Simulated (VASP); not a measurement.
TiB2:

```
Ti B
1.0
     3.02000    0.00000    0.00000
    -1.51000    2.61540    0.00000
     0.00000    0.00000    3.20000
Ti B
1 2
Direct
  0.00000 0.00000 0.00000
  0.33333 0.66667 0.50000
  0.66667 0.33333 0.50000
```

```yaml
Program: VASP 6.6.1
Task: relaxation of cell and atoms
Functional: PBE
Potentials_or_basis: VASP PAW PBE potentials, recommended
Cutoff: 230 eV
k_mesh: 16 × 16 × 14
Occupations: methfessel-paxton, width 0.1 eV
Spin: no spin polarisation
```

At the start: pressure -12.3 GPa; volume 8.43 Å³/atom.

Problem. Where does the relaxation end?

Solution. After 6 steps the energy has fallen by 12.0 meV/atom and the volume is 8.13 Å³/atom (-3.6 %); space group P6/mmm (No. 191).

Step by step:
```csv
step,energy change (eV),largest force (eV/Å),pressure (GPa),volume (Å³)
1,0.0000,0.0000,-12.30,25.28
2,0.0630,0.0000,23.45,22.98
3,-0.0351,0.0000,-0.07,24.40
4,-0.0352,0.0000,0.18,24.38
5,-0.0360,0.0000,0.01,24.38
6,-0.0360,0.0000,0.04,24.38
```

Final structure:
```
Ti B
1.0
     2.99170    0.00000    0.00000
    -1.49585    2.59089    0.00000
     0.00000    0.00000    3.14506
Ti B
1 2
Direct
  0.00000 0.00000 0.00000
  0.33333 0.66667 0.50000
  0.66667 0.33333 0.50000
```

Time and hardware: the PBE cell relaxation behind this (3 atoms in its input) took 94 s (wall time) on one MPI rank of Intel Xeon 6975P-C (Granite Rapids). Command: `mpirun -np 1 vasp_std > vasp.out`. The host was shared with other jobs.

Checking the settings:

There is a fault in the input of the VASP run above. ENCUT = 230 eV lies below the default cutoff (ENMAX) of the B potential. An incomplete basis shows most in the stress, where it acts as a false pressure (Pulay stress), and so also in a relaxed cell. The usual choice for stresses is about 1.3 times the largest ENMAX.

So the calculation was run again with this line in the INCAR, all else as before:

```
ENCUT = 420
```

|  | first run | second run |
| --- | --- | --- |
| relaxed volume per atom (Å³) | 8.13 | 8.55 |
| relaxed length of the first cell vector (Å) | 2.992 | 3.032 |
| relaxed length of the third cell vector (Å) | 3.145 | 3.223 |

With the change the relaxed volume per atom grows by 0.42 Å³ (5.2 %). As far as this setting goes, the second run's values are the better ones. The other settings and the input cell are as before, and weren't tested.

Both runs used VASP 6.6.1, the later one in a build with local bug fixes that don't change this comparison. The second took 168 s on one core of an Intel Xeon 6975P-C, on a shared host.
